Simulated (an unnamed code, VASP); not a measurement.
HfScBr3: VASP beside the unnamed code

```xyz
5
Lattice="5.3242 0.0000 0.0000 0.0000 5.3242 0.0000 0.0000 0.0000 5.3242" Properties=species:S:1:pos:R:3 pbc="T T T"
Hf    0.0000    0.0000    0.0000
Sc    2.6621    2.6621    2.6621
Br    0.0000    2.6621    2.6621
Br    2.6621    0.0000    2.6621
Br    2.6621    2.6621    0.0000
```

Change from the starting cell: species swapped into the Sc3InB type (Pm-3m, No. 221).

Alike in both runs: task relaxation of cell and atoms; functional PBE; k mesh 8 × 8 × 8; occupations gaussian, width 0.1 eV; no spin polarisation.

```csv
,VASP,unnamed code
version,VASP 6.6.1,unnamed code
potentials or method,"VASP PAW PBE potentials, release 64 (Hf_pv, Sc_sv, Br)","scalar-relativistic, plane waves, PAW"
plane-wave cutoff (eV),600,420
valence electrons in the cell,42,58
```

|  | VASP | unnamed code | unnamed code less VASP |
| --- | --- | --- | --- |
| gap on the k mesh at the Fermi level, each at its own relaxed structure (eV) | none | none | - |
| relaxed volume (Å³/atom) | 29.72 | 29.71 | -0.013 |
| relaxed cell length with the largest relative difference (Å) | 5.297 | 5.296 | -0.0008 |

A gap of «none» marks a metal or a gap that the smearing closes. The two sets of potentials don't hold the same shells in valence.

Caveats: the bands computed are all filled at some k points, so no gap is given. The runs have no spin-orbit coupling, so splittings on Hf are missing.

How long it took:

- unnamed code: 52 s of wall time on 1 thread of an Arm Neoverse V2, started by `dft run input.yaml --threads 1 --pin off --max-ram 2048MiB --backend cpu --events-out ev --progress --plain --runs-dir out`.

Each run was timed once on a host shared with other jobs, which can slow it. The unnamed code's time covers its whole relaxation, of 4 steps. The unnamed code was a development build.

Refining the calculation:

The output of the VASP run above holds a warning:

```
Your highest band is occupied at some k-points! Unless you are
performing a calculation for an insulator or semiconductor, without
unoccupied bands, you have included TOO FEW BANDS!! Please increase
the parameter NBANDS in file INCAR to ensure that the highest band
is unoccupied at all k-points. It is always recommended to include
a few unoccupied bands to accelerate the convergence of
molecular-dynamics runs (even for insulators or semiconductors),
since the presence of unoccupied bands improves wavefunction
prediction and helps to suppress 'band-crossings'.
```

With 25 bands the highest one wasn't always empty. A run without an empty band can't tell whether further states should be occupied, and if they should, its results are off.

So the calculation was run again with this line in the INCAR, all else as before:

```
NBANDS = 35
```

The warning no longer appears.

|  | first run | second run |
| --- | --- | --- |
| relaxed volume per atom (Å³) | 29.72 | 29.76 |
| relaxed length of the first cell vector (Å) | 5.297 | 5.299 |

Here the values hardly move, which could only be known by checking.

Both runs used VASP 6.6.1, the later one in a build with local bug fixes.
